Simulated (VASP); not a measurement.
Si3Ge:

```
Si Ge
1.0
     2.66386    0.00000    0.00000
    -1.33193    2.30697    0.00000
     0.00000    0.00000   10.72073
Si Ge
3 1
Direct
  0.00000 0.00000 0.00000
  0.00000 0.00000 0.24220
  0.00000 0.00000 0.75780
  0.00000 0.00000 0.50000
```

| Property | Result |
| --- | --- |
| Program | VASP 6.6.1 |
| Task | relaxation of cell and atoms |
| Functional | PBE |
| Potentials or basis | VASP PAW PBE potentials, release 64 (Si, Ge_d) |
| Cutoff | 500 eV |
| k mesh | 18 × 18 × 6 |
| Occupations | gaussian, width 0.1 eV |
| Spin | no spin polarisation |

At the start: pressure -1.3 GPa; volume 16.47 Å³/atom.

**Question.** How do energy, volume and symmetry change on relaxing?

**Answer.** Over 9 steps the energy falls by 38.0 meV/atom and the volume is 16.13 Å³/atom (-2.0 %); space group P6/mmm (No. 191, to 0.1 Å) before and after.

Step by step:
```
step  energy change (eV)  largest force (eV/Å)  pressure (GPa)  volume (Å³)
   1              0.0000                0.0861           -1.27        65.88
   2             -0.1469                0.1957            0.16        64.54
   3             -0.1470                0.1939            0.14        64.55
   4             -0.1499                0.1214           -0.09        64.66
   5             -0.1513                0.0223           -0.37        64.82
   6             -0.1518                0.0072            0.14        64.41
   7             -0.1519                0.0003            0.04        64.50
   8             -0.1519                0.0005            0.01        64.51
   9             -0.1519                0.0004           -0.01        64.53
```

Final structure:
```xyz
4
Lattice="2.7098 0.0000 0.0000 -1.3549 2.3467 0.0000 0.0000 0.0000 10.1484" Properties=species:S:1:pos:R:3 pbc="T T T"
Si    0.0000    0.0000    0.0000
Si    0.0000    0.0000    2.4792
Si    0.0000    0.0000    7.6692
Ge    0.0000    0.0000    5.0742
```

Caveat: the highest band isn't always empty, so the run may have too few bands.

The PBE cell relaxation behind this (4 atoms in its input) took 29 min (wall time) on one MPI rank of Intel Xeon 8259CL. Launch command: `mpirun -np 1 vasp_std > vasp.out`. The host was shared, so the time is rough.

A second look at the settings:

The output of the VASP run above holds a warning:

```
Your highest band is occupied at some k-points! Unless you are
performing a calculation for an insulator or semiconductor, without
unoccupied bands, you have included TOO FEW BANDS!! Please increase
the parameter NBANDS in file INCAR to ensure that the highest band
is unoccupied at all k-points. It is always recommended to include
a few unoccupied bands to accelerate the convergence of
molecular-dynamics runs (even for insulators or semiconductors),
since the presence of unoccupied bands improves wavefunction
prediction and helps to suppress 'band-crossings'.
```

With 17 bands the highest one wasn't always empty. A run without an empty band can't tell whether further states should be occupied, and if they should, its results are off.

The run was repeated with this line in the INCAR, all else as before:

```
NBANDS = 24
```

The warning no longer appears.

|  | first run | second run |
| --- | --- | --- |
| relaxed volume per atom (Å³) | 16.13 | 16.14 |
| relaxed length of the first cell vector (Å) | 2.710 | 2.711 |
| relaxed length of the third cell vector (Å) | 10.148 | 10.145 |

Here the values hardly move, which could only be known by checking.

Both runs used VASP 6.6.1, the later one in a build with local bug fixes. The second took 21 min on one core of an Intel Xeon Platinum 8375C, on a shared host.
